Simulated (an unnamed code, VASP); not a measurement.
# GaCuSe2: VASP beside the unnamed code, part 2 of 2

Aim: how closely do two programs agree when they are given the same cell, functional and k mesh? The cell is taken from a series of runs on this material, whose earlier steps may have relaxed, scaled, displaced or heated it; both programs get it as it stands.

VASP 6.6.1 and the unnamed code.

So far: The starting structure; VASP: G0W0 gap, PBE.

In doubt: one-shot GW on d or f shells is unsure, so the values of those runs are not to be relied on.

## Step 3: unnamed code: G0W0 gap, PBE

Level of this step: the unnamed code beside VASP: G0W0 on Kohn-Sham DFT, plane waves, PBE (unnamed code).

The unnamed code runs on its PAW soft_1 files.

The same cell, functional and mesh now go to the unnamed code, which takes its cutoff from its data sets.

input.yaml

```yaml
crystal:
  lattice:
    - [-2.80955, 2.80955, 5.513]
    - [2.80955, -2.80955, 5.513]
    - [2.80955, 2.80955, -5.513]
  atoms:
    - { symbol: Ga, position: [0.5, 0.5, 0.0] }
    - { symbol: Ga, position: [0.25, 0.75, 0.5] }
    - { symbol: Cu, position: [0.0, 0.0, 0.0] }
    - { symbol: Cu, position: [0.75, 0.25, 0.5] }
    - { symbol: Se, position: [0.375, 0.3683746378, 0.4933746378] }
    - { symbol: Se, position: [0.6316253622, 0.125, 1.0066253622] }
    - { symbol: Se, position: [0.875, 0.8816253622, 0.5066253622] }
    - { symbol: Se, position: [0.1183746378, 0.625, -0.0066253622] }
kpoints:
  mp_grid: { grid: [4, 4, 4] }
hamiltonian:
  xc: pbe
  pseudopotentials: { kind: paw, paw: { folder: soft_1 } }
scf:
  occupations: { method: fixed }
gw:
  n_empty_bands: 654
  ecut_chi: 140
  qp_bands: [v2, c2]
  qp_kpoints: band_edges
  screening: { model: contour_deformation }
```

Launch:

```sh
$ dft run input.yaml --threads 3 --pin off --max-ram 92160MiB --backend cuda --events-out ev --progress --plain --runs-dir out --devices 1 --max-vram 13GiB
```

Numbers of over 12 decimals in the logs are rounded to 6 here.

Output:

```text
GPUs: using 1 of 1 available (devices: 1).
Engine: dft, x86_64-unknown-linux-gnu
Pseudopotentials: kind: paw
Pseudopotential: Ga, paw, valence charge 13, recommended cutoff 420 eV (normal), soft_1/Ga.paw
Pseudopotential: Cu, paw, valence charge 19, recommended cutoff 420 eV (normal), soft_1/Cu.paw
Pseudopotential: Se, paw, valence charge 16, recommended cutoff 420 eV (normal), soft_1/Se.paw
Functional definition: PBE
  parameter kappa = 0.804
  parameter beta = 0.066725
  exchange = pbe_x(kappa = kappa, mu = beta*pi^2/3)
  correlation = pbe_c(beta = beta)
device memory: the entry about to start is reckoned to put 4.3 GiB on a device that reports 51.2 GiB free (of which the cap on the GPU budget leaves the run 13.0 GiB)
GPU FFT provider: cuFFT
GPU libraries: cuBLAS 13.8.2, cuFFT 12.4.0, cuSOLVER 12.3.4
Crystal: 8 atoms, lattice volume = 174.069 Å³
Basis set: ecut = 420 eV, 3451 PW (Γ)
Bands: 77, of which v1, the nominal top of the filled ones, is band 64 counted from 1 (63 counted from 0)
Symmetry: 8 space group operations
Space group: I-42d (ITA 122), of the structure as read, at distance tolerance 5.6e-5 Å
k-points: 13 of 64 (time reversal used)
Non-local potential: Ga, projectors of the file, l = 0: 2, l = 1: 2, l = 2: 3, l = 3: 1
Non-local potential: Cu, projectors of the file, l = 0: 3, l = 1: 2, l = 2: 3, l = 3: 1
Non-local potential: Se, projectors of the file, l = 0: 2, l = 1: 2, l = 2: 3, l = 3: 1
PAW form: soft (Blöchl's): semilocal exchange-correlation on the pseudo side does not see the compensation charge
PAW one-centre angular grid: Ga, 590 points (default); XC on 64 Gauss nodes
PAW one-centre angular grid: Cu, 590 points (default); XC on 64 Gauss nodes
PAW one-centre angular grid: Se, 590 points (default); XC on 64 Gauss nodes
Initial density: superposition of atomic densities (chi_scale 0.1, normalization cell, long waves kept (reshape's long-wave potential 0.00 eV rms))
Initial wavefunctions: pseudopotential atomic-orbital guess
GPU buffer pool allocated for 110592 grid points (all kernels)
GPU transforms: local potential and band sums: pruned to the plane-wave sphere, on 45×45×45
Functional: x = pbe(κ = 0.804, μ = 0.219515), c = pbe(β = 0.066725)
SCF iter   1: F=—  HF=-42697.623789 eV  |F-HF|=—  |Δ(HF+E_count)|=         —  Δρ=5.59e-2  dr2=3.98e0  ethr=3.10e-3  ⟨swp⟩=4.2  Hψ=2810  notcnv=0  defer=130
preconditioner: auto → Resta (q_TF=auto, 2.592 Å⁻¹)  ε∞=4.4  [insulator: Δε(μ)=0.444 eV  Ē_g=12.906 eV  n_scr=60 (ndim 8)  ℏωp=23.9 eV  f_vac=0.053  ε∞_Penn≈4.4]
SCF iter   2: F=—  HF=-42696.906749 eV  |F-HF|=—  |Δ(HF+E_count)|=   7.17e-1  Δρ=4.47e-2  dr2=1.88e0  ethr=3.10e-3  ⟨swp⟩=2.5  Hψ=1704  notcnv=0  defer=99
SCF iter   3: F=—  HF=-42696.748137 eV  |F-HF|=—  |Δ(HF+E_count)|=   1.59e-1  Δρ=2.62e-2  dr2=9.09e-1  ethr=1.47e-3  ⟨swp⟩=2.0  Hψ=2022  notcnv=0  defer=136
SCF iter   4: F=—  HF=-42696.522863 eV  |F-HF|=—  |Δ(HF+E_count)|=   2.25e-1  Δρ=9.02e-3  dr2=8.96e-2  ethr=7.10e-4  ⟨swp⟩=2.0  Hψ=1358  notcnv=0  defer=136
SCF iter   5: F=—  HF=-42696.527976 eV  |F-HF|=—  |Δ(HF+E_count)|=   5.11e-3  Δρ=3.64e-3  dr2=1.53e-2  ethr=7.00e-5  ⟨swp⟩=2.0  Hψ=1406  notcnv=0  defer=143
SCF iter   6: F=—  HF=-42696.526148 eV  |F-HF|=—  |Δ(HF+E_count)|=   1.83e-3  Δρ=1.03e-3  dr2=2.18e-3  ethr=1.20e-5  ⟨swp⟩=2.0  Hψ=1406  notcnv=0  defer=143
SCF iter   7: F=—  HF=-42696.527483 eV  |F-HF|=—  |Δ(HF+E_count)|=   1.33e-3  Δρ=5.85e-4  dr2=6.13e-4  ethr=1.71e-6  ⟨swp⟩=2.0  Hψ=1666  notcnv=0  defer=143
SCF iter   8: F=—  HF=-42696.527721 eV  |F-HF|=—  |Δ(HF+E_count)|=   2.39e-4  Δρ=2.67e-4  dr2=6.97e-5  ethr=4.79e-7  ⟨swp⟩=2.0  Hψ=1666  notcnv=0  defer=143
SCF iter   9: F=—  HF=-42696.527762 eV  |F-HF|=—  |Δ(HF+E_count)|=   4.02e-5  Δρ=4.56e-5  dr2=2.85e-6  ethr=5.45e-8  ⟨swp⟩=2.0  Hψ=1272  notcnv=0  defer=89
SCF iter  10: F=—  HF=-42696.527768 eV  |F-HF|=—  |Δ(HF+E_count)|=   6.33e-6  Δρ=1.25e-5  dr2=1.93e-7  ethr=2.23e-9  ⟨swp⟩=2.0  Hψ=1250  notcnv=0  defer=89
SCF iter  11: F=-42696.527768 eV  HF=-42696.527768 eV  |F-HF|=1.07e-9  |Δ(HF+E_count)|=   2.40e-7  Δρ=2.32e-6  dr2=7.33e-9  ethr=7.81e-11  ⟨swp⟩=9.2  Hψ=3999  notcnv=0
SCF 1 converged in 11 iterations: F = -42696.527768 eV  dr2 = 7.33e-9
  greatest PAW one-centre occupation: 1.000 electrons in one spin orbital (limit 2), on the Se atom at site 7 (counted from 0), in its partial waves of l = 2
device memory: the entry about to start is reckoned to put 5.4 GiB (of the 5.5 GiB reckoned in all, the device holds 0.1 GiB already) on a device that reports 54.8 GiB free (of which the cap on the GPU budget leaves the run 12.9 GiB)
NSCF: frozen V_eff on 13 k-points
the band table was solved once the SCF had ended and its energy, with any forces and stress, was formed, with the checks that follow a solve (3581 applications of the Hamiltonian). They found nothing against the state; the energy, forces and stress were not computed again (output.eigenvalues in the input reference)
device memory: the entry about to start is reckoned to put 9.9 GiB on a device that reports 55.0 GiB free (of which the cap on the GPU budget leaves the run 13.0 GiB)
NSCF: frozen V_eff on 13 k-points
G₀W₀ screening: q 1/13
[... further progress lines ...]
device memory: the entry about to start is reckoned to put 1.3 GiB on a device that reports 63.4 GiB free (of which the cap on the GPU budget leaves the run 13.0 GiB)
NSCF: frozen V_eff on 1 k-points
device memory: the entry about to start is reckoned to put 1.3 GiB on a device that reports 63.5 GiB free (of which the cap on the GPU budget leaves the run 13.0 GiB)
NSCF: frozen V_eff on 1 k-points
SCF converged after 11 iterations
Free energy (F): -42696.527768 eV
Harris-Foulkes:  -42696.527768 eV  (|F-HF|=1.07e-9)
Internal energy: -42696.527768 eV  (E = F + TS)
E sigma→0 (E₀):  -42696.527768 eV
Fermi energy:    8.585168 eV
--- Per-component energies (eV) ---
  E_band       = -2655.931112
  E_kinetic    = 1189.647142
  E_local      = -25735.277991  (includes V_loc(G=0)·N_el)
  E_nonlocal   = 192.127390
  E_hartree    = 12707.543084
  E_xc         = -603.587867
  E_vxc        = -649.786917  (∫ρ·V_xc dr)
  E_paw        = -16143.906627  (= ΣΔE_a)
  E_vpaw       = -3067.717993  (= ΣTr[D̂ρ^β])
  E_aug_tail   = 0.000089  (compensation charges beyond the density's cutoff)
  E_ewald      = -14303.072988
  E_smearing   = -0.000000  (= −TS)
  E_closure    = 0.000000  (closes the sum)
  Σ components = -42696.527768   (vs F -42696.527768, Δ=0.00e0)
--- Band table (eV; the first three rows and the last of 13) ---
  k-point 0: bands = [... 60 lower, 6.9484, 8.4591, 8.4591, 8.5852, 8.7249, 10.4210, 10.6570, 12.5123, ... 9 higher]
  k-point 1: bands = [... 60 lower, 7.2053, 7.2710, 7.9225, 8.2951, 10.1923, 10.6512, 11.7257, 12.1562, ... 9 higher]
  k-point 2: bands = [... 60 lower, 7.7017, 7.7017, 8.0507, 8.0507, 9.6313, 9.6313, 11.8529, 11.8529, ... 9 higher]
  k-point 12: bands = [... 60 lower, 7.3045, 7.3045, 7.6134, 7.6134, 10.3067, 10.3067, 10.4795, 10.4795, ... 9 higher]
--- G₀W₀: contour deformation, 9 samples at zero and on the imaginary axis and 2 off it, 64 q-points, 654 empty bands' worth ---
  eigenvalues of the whole cell's RPA ε∞ on this k-mesh (on a slab, of 1 + 4πα/V) = 102.0232, 102.0232, 583.9525; static W/v taken at q = 0 is 0.005505
  bands read: the sum over 718 bands ends inside a degenerate multiplet in 1 slot, whose members it reads at an even weight; the widest, k=8: bands 718 to 719 (counted from 1) at 1/2 each
  gw.qp_kpoints: band_edges: 8 of 13 stored k-points solved, in 1 pass; an edge of the gap read off the rows below is read off those points alone
    valence top: of the k-points left out ik 8 came nearest to being solved in a further pass, in band 63 (counted from 1, as in the quasiparticle table): it holds the edge there only if its correction is more favourable than any solved in that band by at least 0.495 eV; those differ by 0.052 eV
    conduction bottom: of the k-points left out ik 7 came nearest to being solved in a further pass, in band 66 (counted from 1, as in the quasiparticle table): it holds the edge there only if its correction is more favourable than any solved in that band by at least 1.127 eV; those differ by 0.217 eV
  `?` marks the rows in doubt; gw_qp.tsv's column doubts and the gw_qp event give each row's grounds
    ik  band        ε_KS         Σx   Σc(E_QP)       V_xc       Z   E_QP_lin       E_QP  E_QP is
     0    63      8.4591   -30.8760     4.3673   -26.1878  0.6701     8.1273     8.1383  root
     0    64      8.5852   -31.3001     4.4771   -26.5030  0.6692     8.2543     8.2652  root
     0    65      8.7249   -11.3428    -3.4882   -14.9601  0.7284     8.8568     8.8541  root
     0    66     10.4210    -9.5936    -3.3674   -12.8907  0.7273    10.3514    10.3508  root
     1    63      7.9225   -33.2881     5.5853   -27.3929  0.6460     7.6017     7.6126  root
     1    64      8.2951   -31.1427     4.6219   -26.1889  0.6657     7.9510     7.9632  root
     1    65     10.1923   -12.7722    -3.4746   -16.3753  0.7113    10.3235    10.3208  root
     1    66     10.6512   -12.0893    -3.5358   -15.7334  0.7126    10.7609    10.7594  root
     2    63      8.0507   -32.5436     5.2787   -26.9276  0.6547     7.7005     7.7135  root
     2    64      8.0507   -32.5436     5.2787   -26.9276  0.6547     7.7005     7.7135  root
     2    65      9.6313   -11.9543    -3.4537   -15.5395  0.7207     9.7659     9.7628  root
     2    66      9.6313   -11.9543    -3.4537   -15.5395  0.7207     9.7659     9.7628  root
     3    63      7.9519   -31.7646     4.9931   -26.4556  0.6555     7.6251     7.6360  root
     3    64      8.3279   -31.5139     4.7456   -26.4451  0.6635     7.9930     8.0046  root
     3    65     10.1106   -13.5563    -3.2197   -16.8805  0.7118    10.2164    10.2151  root
     3    66     10.9736   -12.4832    -3.6939   -16.3243  0.7051    11.1224    11.1207  root
     6    63      8.0953   -32.2650     5.0565   -26.8835  0.6575     7.7586     7.7703  root
     6    64      8.1382   -32.0415     5.0224   -26.6926  0.6577     7.8001     7.8118  root
     6    65      9.8222   -11.4856    -3.5927   -15.2052  0.7204     9.9516     9.9490  root
     6    66     10.5688   -12.3497    -3.5251   -15.9927  0.7117    10.6886    10.6867  root
     9    63      7.4787   -34.9764     6.2125   -28.4787  0.6303     7.1846     7.1935  root
     9    64      8.1224   -31.8048     4.9349   -26.5440  0.6589     7.7849     7.7966  root
     9    65     10.3864   -13.1802    -3.4399   -16.7646  0.7092    10.5329    10.5309  root
     9    66     10.6150   -12.2892    -3.5179   -15.9172  0.7110    10.7266    10.7250  root
    11    63      7.6447   -33.8347     5.8098   -27.7263  0.6383     7.3367     7.3462  root
    11    64      7.6447   -33.8347     5.8098   -27.7263  0.6383     7.3367     7.3462  root
    11    65     10.3677   -12.6126    -3.5534   -16.3042  0.7115    10.5109    10.5059  root ?
    11    66     10.3677   -12.6126    -3.5534   -16.3042  0.7115    10.5109    10.5059  root ?
    12    63      7.6134   -34.6673     6.1022   -28.2549  0.6359     7.2923     7.3033  root
    12    64      7.6134   -34.6673     6.1022   -28.2549  0.6359     7.2923     7.3033  root
    12    65     10.3067   -14.0688    -3.0742   -17.2605  0.7097    10.4260    10.4242  root
    12    66     10.3067   -14.0688    -3.0742   -17.2605  0.7097    10.4260    10.4242  root
```

Run time: 68 s. Hardware: 1 × NVIDIA H100 80GB HBM3 (shared by up to 6 runs) with 3 threads of AMD EPYC 7R13 (Zen 3), shared host; peak memory 3 GiB.

## Step 4: Differences

Known differences besides the potentials themselves: fixed occupations in the unnamed code, narrow Gaussian smearing in VASP; the data sets hold 128 valence electrons in the unnamed code (on its PAW soft_1 files) and 88 in VASP; the cutoff is 420 eV in the unnamed code and 500 eV in VASP; the unnamed code integrates over frequency by contour deformation, VASP on a grid of NOMEGA points; the unnamed code's G0W0 levels solve the quasiparticle equation, VASP's are linearised. Total energies have different zeros and are not compared.

Both answers:

```csv
quantity,unnamed code,VASP,difference
G0W0 gap on the mesh (eV),0.59,1.13,-0.54
Kohn-Sham gap under it (eV),0.14,0.13,+0.01
```

VASP's log warns that its frequency grid doesn't suit quasiparticle energies on this mesh.

## Step 5: Results

| Property | Result |
| --- | --- |
| difference in G0W0 gap on the mesh (G0W0 gap, PBE) | -0.54 eV |

The difference in G0W0 gap on the mesh is -0.54 eV (G0W0 gap, PBE). The data sets hold unlike numbers of valence electrons (128 in the unnamed code and 88 in VASP), so part of the differences comes from the potentials. Part of the difference in the G0W0 gap can come from VASP's linearised levels. Such differences can come from data sets, numerical settings and the points named under the comparisons, not from the functional's error against experiment.

## Rerun on a finer frequency grid

The run discussed here is shown in an earlier part, not in this one.

The log of VASP's G0W0 run flags a fault:

```text
 -----------------------------------------------------------------------------
|                                                                             |
|           W    W    AA    RRRRR   N    N  II  N    N   GGGG   !!!           |
|           W    W   A  A   R    R  NN   N  II  NN   N  G    G  !!!           |
|           W    W  A    A  R    R  N N  N  II  N N  N  G       !!!           |
|           W WW W  AAAAAA  RRRRR   N  N N  II  N  N N  G  GGG   !            |
|           WW  WW  A    A  R   R   N   NN  II  N   NN  G    G                |
|           W    W  A    A  R    R  N    N  II  N    N   GGGG   !!!           |
|                                                                             |
|     Automatic setting of frequency mesh for GW failed. Frequency mesh       |
|     properly not suitable for determining QP energies. Consider             |
|     increasing number of kpoints.                                           |
|                                                                             |
 -----------------------------------------------------------------------------
```

The input set NOMEGA = 64 and nothing else about the grid, which reaches 269 eV with a spacing of 1.13 eV near 10 eV. Its first step, 1.21 eV, is too large beside a starting gap of 0.13 eV. The warning suggests more k points, but the grid itself can be refined on the same mesh. A coarse grid also brings a wide broadening, because the default CSHIFT goes as OMEGAMAX/NOMEGA, and that shifts the quasiparticle levels.

The rerun takes more frequencies, sets the end of the grid's dense part (OMEGAMAX), and fixes CSHIFT so that grid and broadening can be tested one at a time. After a fresh ground state and empty bands, the GW step runs with these changes:

```diff
-NOMEGA = 64
+NOMEGA = 768
+MAXMEM = 1400
+OMEGAMAX = 30
+CSHIFT = 0.2
```

MAXMEM only caps each rank's memory. Started by `mpirun -np 32 vasp_std`, it gives these band edges in OUTCAR:

```text
 k-point   1 :       0.0000    0.0000    0.0000
  band No.  KS-energies  QP-energies   sigma(KS)   V_xc(KS)     V^pw_x(r,r')   Z            occupation Imag(sigma)
    ...
     44       4.0487       3.6893     -21.6541     -21.1249     -25.8813       0.6791       2.0000       0.0686
     45       4.1768       4.3734     -11.2239     -11.4897      -7.8833       0.7396       0.0000      -0.0516
```

The series that tests it:

| run | NOMEGA | OMEGAMAX (eV) | CSHIFT (eV) | spacing near 10 eV (eV) | grid warning | gap (eV) |
| --- | --- | --- | --- | --- | --- | --- |
| first run | 64 | default | default | 1.13 | yes | 1.132 |
| the same again | 64 | default | default | 1.13 | yes | 1.132 |
| test | 192 | 30 | 0.4 | 0.12 | yes | 0.757 |
| test | 192 | 30 | 0.2 | 0.12 | yes | 0.691 |
| test | 384 | 30 | 0.2 | 0.06 | yes | 0.689 |
| rerun | 768 | 30 | 0.2 | 0.05 | no | 0.684 |
| test | 768 | 30 | 0.1 | 0.05 | no | 0.655 |

Doubling the grid from 384 to 768 points moves the gap by 5 meV, and the warning is gone. By the logs the larger grid is hardly any finer near 10 eV, so it doesn't test the spacing there. Halving the broadening from 0.4 to 0.2 eV moves it by 66 meV, and halving it again by 29 meV. So the frequency integration is still uncertain by about 0.07 eV. The first run was on 16 MPI ranks of Intel Xeon 6975P-C (Granite Rapids), shared host. The new runs used another build of VASP 6.6.1, on 32 MPI ranks of AMD EPYC (Zen 3) in a virtual machine, shared host.

The quasiparticle gap on this mesh is 0.68 eV, not 1.13 eV: the first grid put it 0.45 eV (65 %) too high. The GW correction to the starting gap is +0.56 eV in place of +1.00 eV. Any other number that rests on VASP's first quasiparticle levels is still that of the coarse grid. Convergence in the bands, the response cutoff and the k mesh is a separate matter, which this test doesn't settle.

Beside the unnamed code, whose run is unchanged:

| quantity (eV) | unnamed code | VASP, first | VASP, rerun | difference, first | difference, rerun |
| --- | --- | --- | --- | --- | --- |
| G0W0 gap | 0.59 | 1.13 | 0.68 | -0.54 | -0.10 |

The two programs' G0W0 gaps were 0.54 eV apart, and now are 0.10 eV apart. Most of the first difference came from VASP's frequency grid.

[Lines on the potential files, build, host, timing and source positions are cut from VASP's logs without a mark.]

[Logs are printed without paths, hosts, clocks, repeated set-up lines and the standing remarks that a program may print on its own settings, such as how far it seeks lower states.]

[Hosts, paths, dates, database ids (printed as entryN), source tags and the programs' standing remarks are cut or masked in the printed files.]
